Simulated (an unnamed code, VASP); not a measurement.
**CS3: VASP beside the unnamed code**

```
C S
1.0
    -2.75781    2.75781    2.75781
     2.75781   -2.75781    2.75781
     2.75781    2.75781   -2.75781
C S
1 3
Direct
  0.00000 0.00000 0.00000
  0.00000 0.50000 0.50000
  0.50000 0.00000 0.50000
  0.50000 0.50000 0.00000
```

Alike in both runs: task relaxation of cell and atoms; functional PBE; dispersion D3(BJ); k mesh 4 × 4 × 4; occupations gaussian, width 0.1 eV; collinear spin.

|  | VASP | unnamed code |
| --- | --- | --- |
| version | VASP 6.6.1 | unnamed code |
| potentials or method | VASP PAW PBE potentials, release 64 (C, S) | scalar-relativistic, plane waves, PAW |
| plane-wave cutoff (eV) | 600 | 420 |
| valence electrons in the cell | 22 | 22 |

```tsv
	VASP	unnamed code	unnamed code less VASP
gap on the k mesh at the Fermi level, each at its own relaxed structure (eV)	none	none	-
net moment per atom (μB)	0.00	0.00	0.000
relaxed volume (Å³/atom)	13.22	13.26	+0.039
relaxed cell length with the largest relative difference (Å)	4.096	4.100	+0.0040
energy change over the relaxation (meV/atom)	-592	-588	+3.9
```

A gap of «none» marks a metal or a gap that the smearing closes. The unnamed code warned: «dispersion_switch_in_reach».

Caveats: the k mesh is coarse (spacing up to 0.40 Å⁻¹), so the values aren't converged; the volume moved by over 15 % (VASP); the bands computed are all filled at some k points, so no gap is given.

How long it took:

|  | VASP | unnamed code |
| --- | --- | --- |
| wall time | not given | 13 s |
| run on | 1 core | 1 thread |
| processor | Intel Xeon 6975P-C (Granite Rapids) | Intel Xeon at 2.7 GHz |
| launch command | `mpirun -np 1 vasp_std > vasp.out` | `dft run input.yaml --threads 1 --pin off --max-ram 2560MiB --backend cpu --events-out ev --progress --plain --runs-dir out` |

Each time is that of a single run on a shared host, so it is rough. The unnamed code's time covers its whole relaxation, of 7 steps. The unnamed code was a development build. These times show the scale of the cost.

A closer look at the VASP input:

The output of the VASP run above holds a warning:

```
Your highest band is occupied at some k-points! Unless you are
performing a calculation for an insulator or semiconductor, without
unoccupied bands, you have included TOO FEW BANDS!! Please increase
the parameter NBANDS in file INCAR to ensure that the highest band
is unoccupied at all k-points. It is always recommended to include
a few unoccupied bands to accelerate the convergence of
molecular-dynamics runs (even for insulators or semiconductors),
since the presence of unoccupied bands improves wavefunction
prediction and helps to suppress 'band-crossings'.
```

With 16 bands the highest one wasn't always empty. A run without an empty band can't tell whether further states should be occupied, and if they should, its results are off.

The run was repeated with this line in the INCAR, and nothing else changed:

```
NBANDS = 23
```

The warning no longer appears.

|  | first run | second run |
| --- | --- | --- |
| relaxed volume per atom (Å³) | 13.22 | 13.22 |
| relaxed length of the first cell vector (Å) | 4.096 | 4.096 |

Here the values hardly move, which could only be known by checking.

Both runs used VASP 6.6.1, the later one in a build with local bug fixes.
